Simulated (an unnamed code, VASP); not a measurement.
## MgO: VASP beside the unnamed code

```
Mg O
1.0
     3.32969    0.00000    0.00000
    -1.66485    2.88360    0.00000
     0.00000    0.00000    5.01588
Mg O
2 2
Cartesian
  1.6648 0.9612 2.5188
  0.0000 1.9224 0.0108
  1.6648 0.9612 4.5265
  0.0000 1.9224 2.0186
```

Alike in both runs: task single point; functional LDA; k mesh 9 × 9 × 6; occupations fermi-dirac, width 0.05 eV; no spin polarisation.

|  | VASP | unnamed code |
| --- | --- | --- |
| version | VASP 6.6.1 | unnamed code |
| potentials or method | VASP PAW LDA potentials, release 64 (Mg_sv, O) | unnamed-code PAW |
| plane-wave cutoff (eV) | 600 | 420 |
| valence electrons in the cell | 32 | 32 |

|  | VASP | unnamed code | unnamed code less VASP |
| --- | --- | --- | --- |
| gap on the k mesh at the Fermi level (eV) | 3.27 | 3.25 | -0.012 |
| least direct gap on the mesh (eV) | 3.27 | 3.25 | -0.012 |
| rms of the force components (eV/Å) | 0.029 | 0.033 | +0.0039 |

LDA's correlation is that of Perdew and Zunger in VASP and of Perdew and Wang (1992) in the unnamed code. Atom by atom the forces differ by 0.004 eV/Å (rms over components).

Noted on VASP's run: the cutoff is short for stress, so the pressure is rough. Noted on the unnamed code's run: odd divisions of the mesh miss points on the zone boundary, where band edges often lie, so the gap on the mesh can be too wide.

Refining the calculation:

A setting needs another look in the VASP run above. ENCUT = 600 eV leaves little margin over the default cutoff (ENMAX) of the Mg_sv potential. An incomplete basis shows most in the stress, where it acts as a false pressure (Pulay stress), and so also in a relaxed cell. The usual choice for stresses is about 1.3 times the largest ENMAX.

So the calculation was run again with this line in the INCAR, all else as before:

```
ENCUT = 650
```

|  | first run | second run |
| --- | --- | --- |
| pressure (GPa) | -6.22 | -6.53 |
| gap on the k mesh (eV) | 3.27 | 3.27 |
| largest force on an atom (eV/Å) | 0.050 | 0.048 |

With the change the pressure falls by 0.31 GPa. As far as this setting goes, the second run's values are the better ones. The other settings and the input cell are as before, and weren't tested.

Both runs used VASP 6.6.1, the later one in a build with local bug fixes that don't change this comparison.

The programs were launched with these commands:

- VASP: `mpirun -np 1 vasp_std > vasp.out`
- unnamed code (one of its runs): `dft run input.yaml --threads 1 --pin off --max-ram 3584MiB --backend cpu --events-out ev --progress --plain --runs-dir out`
